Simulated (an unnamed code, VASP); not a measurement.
# Rb2AlTlH6 in two plane-wave programs, part 2 of 2

Wanted: the spread between two codes on one cell, functional and k mesh. The cell is taken from a series of runs on this material, whose earlier steps may have relaxed, scaled, displaced or heated it; both programs get it as it stands.

VASP 6.6.1 and the unnamed code.

So far: Set-up; the unnamed code: G0W0 gap, LDA.

### 3. VASP: G0W0 gap, LDA

Level of this step: G0W0 on LDA; plane waves and PAW (Rb_sv_GW, Al_GW, Tl_d_GW, H_GW) (VASP).

The same cell, functional (in two slightly different forms) and mesh now go to VASP, with its own data sets.

Lines of VASP's logs that name or quote its potential files are left out.

The run reads the wave functions of an earlier VASP run, which isn't shown here.

INCAR reads:

```
SYSTEM = Rb2AlTlH6
PREC = Accurate
ENCUT = 320
ISMEAR = 0
SIGMA = 0.01
LREAL = .FALSE.
GGA = CA
NBANDS = 129
ALGO = EVGW0
NELMGW = 1
ENCUTGW = 114.29
NOMEGA = 64
PRECFOCK = Fast
NBANDSGW = 29
LWAVE = .FALSE.
LCHARG = .FALSE.
```

POSCAR reads:

```
Rb2AlTlH6
1.0
    0.0000000000      4.3433650000      4.3433650000
    4.3433650000      0.0000000000      4.3433650000
    4.3433650000      4.3433650000      0.0000000000
Rb Al Tl H
2 1 1 6
Direct
    0.2500000000      0.2500000000      0.2500000000
    0.7500000000      0.7500000000      0.7500000000
    0.5000000000      0.5000000000      0.5000000000
    0.0000000000      0.0000000000      0.0000000000
    0.2941560000      0.7058440000      0.7058440000
    0.2941560000      0.7058440000      0.2941560000
    0.7058440000      0.2941560000      0.7058440000
    0.7058440000      0.7058440000      0.2941560000
    0.2941560000      0.2941560000      0.7058440000
    0.7058440000      0.2941560000      0.2941560000
```

KPOINTS reads:

```
Automatic mesh
0
Gamma
2 2 2
0 0 0
```

Potentials, in the order of the species: Rb_sv_GW, Al_GW, Tl_d_GW and H_GW (LDA family, release 64).

On the command line:

```sh
export OMP_NUM_THREADS=4
mpirun -np 1 vasp_std
```

Numbers of over 12 decimals in the logs are rounded to 6 here.

What it wrote:

```text
[banner, memory and clock lines left out]
running    1 mpi-ranks, on    1 nodes
 distrk:  each k-point on    1 cores,    1 groups
 distr:  one band on    1 cores,    1 groups
 Offloading initialized ...    1 GPUs detected
 POSCAR found type information on POSCAR RbAlTlH
 POSCAR found :  4 types and      10 ions
|                                                                             |
|           W    W    AA    RRRRR   N    N  II  N    N   GGGG   !!!           |
|           W    W   A  A   R    R  NN   N  II  NN   N  G    G  !!!           |
|           W    W  A    A  R    R  N N  N  II  N N  N  G       !!!           |
|           W WW W  AAAAAA  RRRRR   N  N N  II  N  N N  G  GGG   !            |
|           WW  WW  A    A  R   R   N   NN  II  N   NN  G    G                |
|           W    W  A    A  R    R  N    N  II  N    N   GGGG   !!!           |
|                                                                             |
|     The default for ENCUTGWSOFT is different in this version of VASP.       |
|     please manually set ENCUTGWSOFT =114.29 in the INCAR file.              |
|                                                                             |

 LDA part: xc-table for (Slater(with rela. corr.)+CA(PZ))
 , standard interpolation
 found WAVECAR, reading the header
 POSCAR, INCAR and KPOINTS ok, starting setup
 FFT: planning ... GRIDC
 FFT: planning ... GRID_SOFT
 FFT: planning ... GRID
 reading WAVECAR
 the WAVECAR file was read successfully
 initial charge from wavefunction

 The Fermi energy was updated, please check that it is located mid-gap
 values below the HOMO (VB) or above the LUMO (CB) will cause erroneous energies
 E-fermi :   2.0203

 calculate exact exchange contribution
 the WAVEDER file was read successfully
|                                                                             |
|           W    W    AA    RRRRR   N    N  II  N    N   GGGG   !!!           |
|           W    W   A  A   R    R  NN   N  II  NN   N  G    G  !!!           |
|           W    W  A    A  R    R  N N  N  II  N N  N  G       !!!           |
|           W WW W  AAAAAA  RRRRR   N  N N  II  N  N N  G  GGG   !            |
|           WW  WW  A    A  R   R   N   NN  II  N   NN  G    G                |
|           W    W  A    A  R    R  N    N  II  N    N   GGGG   !!!           |
|                                                                             |
|     Automatic setting of frequency mesh for GW failed. Frequency mesh       |
|     properly not suitable for determining QP energies. Consider             |
|     increasing number of kpoints.                                           |
|                                                                             |

energies w=
    0.000    0.000    1.323    0.000    2.643    0.000    3.958    0.000
    5.265    0.000    6.562    0.000    7.847    0.000    9.119    0.000
   10.376    0.000   11.617    0.000   12.843    0.000   14.053    0.000
   15.246    0.000   16.425    0.000   17.588    0.000   18.738    0.000
   19.876    0.000   21.002    0.000   22.119    0.000   23.228    0.000
   24.331    0.000   25.430    0.000   26.527    0.000   27.623    0.000
   28.722    0.000   29.826    0.000   30.936    0.000   32.056    0.000
   33.189    0.000   34.337    0.000   35.505    0.000   36.694    0.000
   37.909    0.000   39.154    0.000   40.434    0.000   41.753    0.000
   43.116    0.000   44.530    0.000   46.002    0.000   47.538    0.000
   49.148    0.000   50.842    0.000   52.629    0.000   54.524    0.000
   56.541    0.000   58.698    0.000   61.014    0.000   63.514    0.000
   66.226    0.000   69.185    0.000   72.432    0.000   76.019    0.000
   80.007    0.000   84.476    0.000   89.524    0.000   95.278    0.000
  101.905    0.000  109.625    0.000  118.736    0.000  129.655    0.000
  142.979    0.000  159.594    0.000  180.879    0.000  209.096    0.000
 responsefunction array rank=     464
 LDA part: xc-table for (Slater(with rela. corr.)+CA(PZ))
 , standard interpolation

 allocating  64 responsefunctions rank=   464
 shmem allocating  64 responsefunctions rank=   464
 response function shared by NCSHMEM nodes    1
 Doing            64  frequencies on each core in blocks of            64
NQ=   1    0.0000    0.0000    0.0000,
|.........|.........|.........|.........|.........|.........|.........|.........
 performed         58000 updates of chi_q(r,r)
 total number of BLAS operations         98.99 Gflops
NQ=   2    0.5000    0.0000    0.0000,
|.........|.........|.........|.........|.........|.........|.........|.........
 performed        154000 updates of chi_q(r,r)
 total number of BLAS operations        264.59 Gflops
NQ=   3    0.5000    0.5000    0.0000,
|.........|.........|.........|.........|.........|.........|.........|.........
 performed        242000 updates of chi_q(r,r)
 total number of BLAS operations        414.68 Gflops
 resolving degeneracies of screened two electron integrals

 calculate QP shifts <psi_nk| G(iteration)W_0 |psi_nk>: iteration 1
 entering main loop
```

From OUTCAR (step 3):

```text
ion  position               nearest neighbor table
   1  0.250  0.250  0.250-
   2  0.750  0.750  0.750-
   3  0.500  0.500  0.500-   5 1.79   6 1.79   7 1.79   8 1.79   9 1.79  10 1.79
   4  0.000  0.000  0.000-
   5  0.294  0.706  0.706-   3 1.79
   6  0.294  0.706  0.294-   3 1.79
   7  0.706  0.294  0.706-   3 1.79
   8  0.706  0.706  0.294-   3 1.79
   9  0.294  0.294  0.706-   3 1.79
  10  0.706  0.294  0.294-   3 1.79

  LATTYP: Found a face centered cubic cell.
 ALAT       =     8.6867300000

 Subroutine GETGRP returns: Found 48 space group operations
 (whereof 48 operations were pure point group operations)

The static configuration has the point symmetry O_h .

 Found      3 irreducible k-points:

   k-points           NKPTS =      3   k-points in BZ     NKDIM =      8   number of bands    NBANDS=    129

   dimension x,y,z NGX =    36 NGY =   36 NGZ =   36
   dimension x,y,z NGXF=    72 NGYF=   72 NGZF=   72

   ENCUT  =  320.0 eV  23.52 Ry    4.85 a.u.   8.96  8.96  8.96*2*pi/ulx,y,z

   NELECT =      42.0000    total number of electrons

  energy-cutoff  :      320.00
  volume of cell :      163.87
      direct lattice vectors                 reciprocal lattice vectors
     0.000000000  4.343365000  4.343365000    -0.115118117  0.115118117  0.115118117
     4.343365000  0.000000000  4.343365000     0.115118117 -0.115118117  0.115118117
     4.343365000  4.343365000  0.000000000     0.115118117  0.115118117 -0.115118117

 k-points in reciprocal lattice and weights: Automatic mesh
   0.00000000  0.00000000  0.00000000       0.125
   0.50000000  0.00000000  0.00000000       0.500
   0.50000000  0.50000000  0.00000000       0.375

 E-fermi :   2.0203

 QP shifts <psi_nk| G(iteration)W_0 |psi_nk>: iteration 1
 for sc-GW calculations column KS-energies equals QP-energies in previous step
 and V_xc(KS)=  KS-energies - (<T + V_ion + V_H > + <T+V_H+V_ion>^1  + <V_x>^1)
 k-point   1 :       0.0000    0.0000    0.0000
  band No.  KS-energies  QP-energies   sigma(KS)   V_xc(KS)     V^pw_x(r,r')   Z            occupation Imag(sigma)
    ...
     18      -2.1112      -3.0690     -11.3961     -10.1540     -14.1907       0.7711       2.0000       0.7891
     19      -2.1112      -3.0690     -11.3961     -10.1540     -14.1907       0.7711       2.0000       0.7891
     20       0.3493      -0.4823     -11.7255     -10.6536     -13.8590       0.7758       2.0000       0.5276
     21       0.3493      -0.4823     -11.7255     -10.6536     -13.8590       0.7758       2.0000       0.5276
     22       3.7488       4.9192      -8.0176      -9.4534      -5.1175       0.8152       0.0000      -0.4796
     23       3.7488       4.9192      -8.0176      -9.4534      -5.1175       0.8152       0.0000      -0.4796
     24       3.7488       4.9192      -8.0176      -9.4534      -5.1175       0.8152       0.0000      -0.4796
     25       6.0241       7.4047      -7.4875      -9.1727      -3.8620       0.8193       0.0000      -0.5834
    ...

 k-point   2 :       0.5000    0.0000    0.0000
  band No.  KS-energies  QP-energies   sigma(KS)   V_xc(KS)     V^pw_x(r,r')   Z            occupation Imag(sigma)
    ...
     18      -1.4916      -2.4290     -11.8256     -10.6019     -14.4942       0.7661       2.0000       0.6992
     19      -0.5712      -1.3315     -11.2510     -10.2771     -13.4451       0.7806       2.0000       0.5911
     20      -0.5712      -1.3315     -11.2510     -10.2771     -13.4451       0.7806       2.0000       0.5911
     21      -0.4520      -1.0512     -11.7623     -10.9979     -13.5163       0.7838       2.0000       0.5126
     22       2.1625       3.2447      -7.5177      -8.8395      -4.6466       0.8188       0.0000      -0.4330
     23       5.4407       6.6227      -8.7891     -10.2468      -5.8212       0.8109       0.0000      -0.5566
     24       5.4407       6.6227      -8.7891     -10.2468      -5.8212       0.8109       0.0000      -0.5566
     25       5.9117       7.1689      -6.8586      -8.3877      -3.4551       0.8222       0.0000      -0.5425
    ...

 k-point   3 :       0.5000    0.5000    0.0000
  band No.  KS-energies  QP-energies   sigma(KS)   V_xc(KS)     V^pw_x(r,r')   Z            occupation Imag(sigma)
    ...
     18      -1.8265      -2.7649     -11.8463     -10.6275     -14.6205       0.7699       2.0000       0.7485
     19      -1.8265      -2.7649     -11.8463     -10.6275     -14.6205       0.7699       2.0000       0.7485
     20       0.7331      -0.1320     -12.1872     -11.0649     -14.3765       0.7708       2.0000       0.5193
     21       1.8781       1.3149     -12.4483     -11.7288     -13.9594       0.7828       2.0000       0.4024
     22       3.5700       4.7623      -7.7641      -9.2220      -4.8096       0.8178       0.0000      -0.4801
     23       3.5700       4.7623      -7.7641      -9.2220      -4.8096       0.8178       0.0000      -0.4801
     24       3.7605       4.8332      -6.5365      -7.8358      -3.2611       0.8256       0.0000      -0.4837
     25       4.1757       5.3284      -8.1724      -9.5969      -5.1583       0.8092       0.0000      -0.5138
    ...
```

### 4. Comparison

Known differences besides the potentials themselves: the two LDA forms differ slightly; fixed occupations in the unnamed code, narrow Gaussian smearing in VASP; the data sets hold 40 valence electrons in the unnamed code (on its default PAW (the set named soft_2) files) and 42 in VASP; the cutoff is 420 eV in the unnamed code and 320 eV in VASP; VASP's log shows a relativistic correction to its local exchange, the unnamed code's none; the unnamed code integrates over frequency by contour deformation, VASP on a grid of NOMEGA points; the unnamed code's G0W0 levels solve the quasiparticle equation, VASP's are linearised. Total energies have different zeros and are not compared.

Both answers:

```tsv
quantity	unnamed code	VASP	difference
G0W0 gap on the mesh (eV)	1.40	1.93	-0.53
Kohn-Sham gap under it (eV)	0.33	0.28	+0.05
```

VASP's log warns that its frequency grid doesn't suit quasiparticle energies on this mesh.

### 5. Summary of results

```
difference in G0W0 gap on the mesh (G0W0 gap, LDA) : -0.53 eV
```

The difference in G0W0 gap on the mesh is -0.53 eV (G0W0 gap, LDA). The data sets hold unlike numbers of valence electrons (40 in the unnamed code and 42 in VASP), so part of the differences comes from the potentials. Part of the difference in the G0W0 gap can come from VASP's linearised levels. How closely two codes agree says nothing of how well the functional describes the real material.

### Correction: the frequency grid was too coarse

The log of VASP's run of step 3 holds a warning that should have been acted on:

```text
 -----------------------------------------------------------------------------
|                                                                             |
|           W    W    AA    RRRRR   N    N  II  N    N   GGGG   !!!           |
|           W    W   A  A   R    R  NN   N  II  NN   N  G    G  !!!           |
|           W    W  A    A  R    R  N N  N  II  N N  N  G       !!!           |
|           W WW W  AAAAAA  RRRRR   N  N N  II  N  N N  G  GGG   !            |
|           WW  WW  A    A  R   R   N   NN  II  N   NN  G    G                |
|           W    W  A    A  R    R  N    N  II  N    N   GGGG   !!!           |
|                                                                             |
|     Automatic setting of frequency mesh for GW failed. Frequency mesh       |
|     properly not suitable for determining QP energies. Consider             |
|     increasing number of kpoints.                                           |
|                                                                             |
 -----------------------------------------------------------------------------
```

With NOMEGA = 64 and the range left to VASP, the grid reaches 209 eV, and near 10 eV its points lie 1.26 eV apart. Its first step, 1.32 eV, is too large beside a starting gap of 0.28 eV. The warning suggests more k points, but the grid itself can be refined on the same mesh. Unless CSHIFT is set, fewer frequencies also mean a wider broadening of the response, and a wide broadening shifts the quasiparticle levels.

The cure is more frequencies, with the end of the grid's dense part (OMEGAMAX) set by hand. CSHIFT is fixed as well, or the broadening would change with every grid. After a fresh ground state and empty bands, the GW step runs with these changes:

```diff
-NBANDS = 129
+NBANDS = 130
-NOMEGA = 64
+NOMEGA = 768
+MAXMEM = 1400
+OMEGAMAX = 30
+CSHIFT = 0.2
```

MAXMEM only caps each rank's memory. NBANDS is rounded up to a multiple of the ranks. Started by `mpirun -np 13 vasp_std`, it gives these band edges in OUTCAR:

```text
 k-point   3 :       0.5000    0.5000    0.0000
  band No.  KS-energies  QP-energies   sigma(KS)   V_xc(KS)     V^pw_x(r,r')   Z            occupation Imag(sigma)
    ...
     21       1.8782       1.5425     -12.1890     -11.7287     -13.9594       0.7293       2.0000       0.0450
    ...
 k-point   2 :       0.5000    0.0000    0.0000
  band No.  KS-energies  QP-energies   sigma(KS)   V_xc(KS)     V^pw_x(r,r')   Z            occupation Imag(sigma)
    ...
     22       2.1625       2.8988      -7.8696      -8.8395      -4.6466       0.7591       0.0000      -0.0498
```

One finer run alone wouldn't show convergence, so it is part of a series:

| run | NOMEGA | OMEGAMAX (eV) | CSHIFT (eV) | spacing near 10 eV (eV) | grid warning | gap (eV) |
| --- | --- | --- | --- | --- | --- | --- |
| first run | 64 | default | default | 1.26 | yes | 1.930 |
| the same again | 64 | default | default | 1.26 | yes | 1.932 |
| test | 192 | 30 | 0.4 | 0.12 | yes | 1.389 |
| test | 192 | 30 | 0.2 | 0.12 | yes | 1.373 |
| test | 384 | 30 | 0.2 | 0.11 | no | 1.355 |
| rerun | 768 | 30 | 0.2 | 0.07 | no | 1.356 |
| test | 768 | 30 | 0.1 | 0.07 | no | 1.350 |

Doubling the grid from 384 to 768 points moves the gap by 2 meV, and the warning is gone. Halving the broadening from 0.4 to 0.2 eV moves it by 16 meV, and halving it again by 6 meV. The rerun is thus converged in the frequency integration to about 0.02 eV. The first run was on 1 × NVIDIA H100 80GB HBM3 (shared with other runs) with 1 MPI rank × 4 threads of AMD EPYC 7R13 (Zen 3), shared host. The new runs used another build of VASP 6.6.1, on 13 MPI ranks of AMD EPYC (Zen 3) in a virtual machine, shared host.

The quasiparticle gap on this mesh is 1.36 eV, not 1.93 eV: the first grid put it 0.57 eV (42 %) too high. The GW correction to the starting gap is +1.07 eV in place of +1.65 eV. The smallest direct gap goes from 3.45 to 2.83 eV. Any other number that rests on VASP's first quasiparticle levels is still that of the coarse grid. Convergence in the bands, the response cutoff and the k mesh is a separate matter, which this test doesn't settle.

Beside the unnamed code, whose run is unchanged:

| quantity (eV) | unnamed code | VASP, first | VASP, rerun | difference, first | difference, rerun |
| --- | --- | --- | --- | --- | --- |
| G0W0 gap | 1.40 | 1.93 | 1.36 | -0.53 | +0.04 |

The two programs' G0W0 gaps were 0.53 eV apart, and now are 0.04 eV apart. Most of the first difference came from VASP's frequency grid.

[Lines on the potential files, build, host, timing and source positions are cut from VASP's logs without a mark.]

[Logs are printed without paths, hosts, clocks, repeated set-up lines and the standing remarks that a program may print on its own settings, such as how far it seeks lower states.]

[Hosts, paths, dates, database ids (printed as entryN), source tags and the programs' standing remarks are cut or masked in the printed files.]
